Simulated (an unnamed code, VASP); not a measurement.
La3N2: VASP beside the unnamed code

Contents of INCAR:

```
PREC = Accurate
ENCUT = 600
EDIFF = 1E-6
ISMEAR = 0
SIGMA = 0.1
LREAL = F
LASPH = T
NELM = 60
ALGO = Normal
ISIF = 3
LWAVE = F
LCHARG = F
GGA = PE
IBRION = 2
NSW = 100
EDIFFG = -0.01
```

The input KPOINTS:

```
regular mesh
0
Gamma
  8 8 8
```

File POSCAR:

```
La3N2
1.0
    4.8675973414      0.0000000000      0.0000000000
    0.0000000000      4.8675973414      0.0000000000
    0.0000000000      0.0000000000      4.8675973414
La N
3 2
Direct
    0.5000000000      0.0000000000      0.0000000000
    0.0000000000      0.5000000000      0.0000000000
    0.0000000000      0.0000000000      0.5000000000
    0.5000000000      0.5000000000      0.5000000000
    0.0000000000      0.0000000000      0.0000000000
```

Input for the unnamed code:

```yaml
crystal:
  lattice:
    - [4.8675973414, 0.0, 0.0]
    - [0.0, 4.8675973414, 0.0]
    - [0.0, 0.0, 4.8675973414]
  atoms:
    - { symbol: La, position: [0.5, 0.0, 0.0] }
    - { symbol: La, position: [0.0, 0.5, 0.0] }
    - { symbol: La, position: [0.0, 0.0, 0.5] }
    - { symbol: "N", position: [0.5, 0.5, 0.5] }
    - { symbol: "N", position: [0.0, 0.0, 0.0] }
basis:
  ecutwfc: 420
kpoints:
  mp_grid: { grid: [8, 8, 8] }
hamiltonian:
  xc: pbe
scf:
  occupations: { method: gaussian, width: 0.1 }
output:
  forces: true
  stress: true
  eigenvalues: true
  write_density: true
  write_potential: true
  elf: true
  volumetric_format: npy
relax:
  adjacent_minimum: "off"
  f_tol: 0.01
  max_steps: 80
  cell: { stress_tol: 0.05 }
```

Alike in both runs: task relaxation of cell and atoms; functional PBE; k mesh 8 × 8 × 8; occupations gaussian, width 0.1 eV; no spin polarisation.

```csv
,VASP,unnamed code
version,VASP 6.6.1,unnamed code
potentials or method,"VASP PAW PBE potentials, release 64 (La, N), cutoff 600 eV","scalar-relativistic, plane waves, PAW"
valence electrons in the cell,43,43
```

The unnamed code gave:

| Item | Value |
| --- | --- |
| gap on the k mesh at the Fermi level, each at its own relaxed structure (eV) | none |
| relaxed volume (Å³/atom) | 23.17 |
| relaxed cell length with the largest relative difference (Å) | 4.875 |

Question: What did VASP give for the same quantities?

Answer: gap on the k mesh at the Fermi level, each at its own relaxed structure (eV): none; relaxed volume (Å³/atom): 23.02; relaxed cell length with the largest relative difference (Å): 4.864.

A gap of «none» marks a metal or a gap that the smearing closes.

Spin-orbit coupling is off throughout. Noted on VASP's run: too few bands were computed for a metal, which may touch its energy and stress.

Cost of the runs:

- unnamed code: 21 s of wall time on 1 thread of an Intel Xeon 6975P-C (Granite Rapids), started by `dft run input.yaml --threads 1 --pin off --max-ram 2560MiB --backend cpu --events-out ev --progress --plain --runs-dir out`.

Each time is that of a single run on a host shared with other jobs, which can slow it. The unnamed code's time covers its whole relaxation, of 4 steps. The unnamed code was a development build. These times show the scale of the cost.

Follow-up:

The output of the VASP run above holds a warning:

```
Your highest band is occupied at some k-points! Unless you are
performing a calculation for an insulator or semiconductor, without
unoccupied bands, you have included TOO FEW BANDS!! Please increase
the parameter NBANDS in file INCAR to ensure that the highest band
is unoccupied at all k-points. It is always recommended to include
a few unoccupied bands to accelerate the convergence of
molecular-dynamics runs (even for insulators or semiconductors),
since the presence of unoccupied bands improves wavefunction
prediction and helps to suppress 'band-crossings'.
```

With 25 bands the highest one wasn't always empty. A run without an empty band can't tell whether further states should be occupied, and if they should, its results are off.

The run was repeated with this line in the INCAR, all else as before:

```
NBANDS = 35
```

The warning no longer appears.

|  | first run | second run |
| --- | --- | --- |
| energy per atom, σ → 0 (eV) | -6.3390 | -6.3438 |
| relaxed volume per atom (Å³) | 23.02 | 23.13 |
| relaxed length of the first cell vector (Å) | 4.864 | 4.872 |

With the change the energy per atom falls by 0.0048 eV. As far as this setting goes, the second run's values are the better ones. The other settings and the input cell are as before, and weren't tested.

Both runs used VASP 6.6.1, the later one in a build with local bug fixes that don't change this comparison.
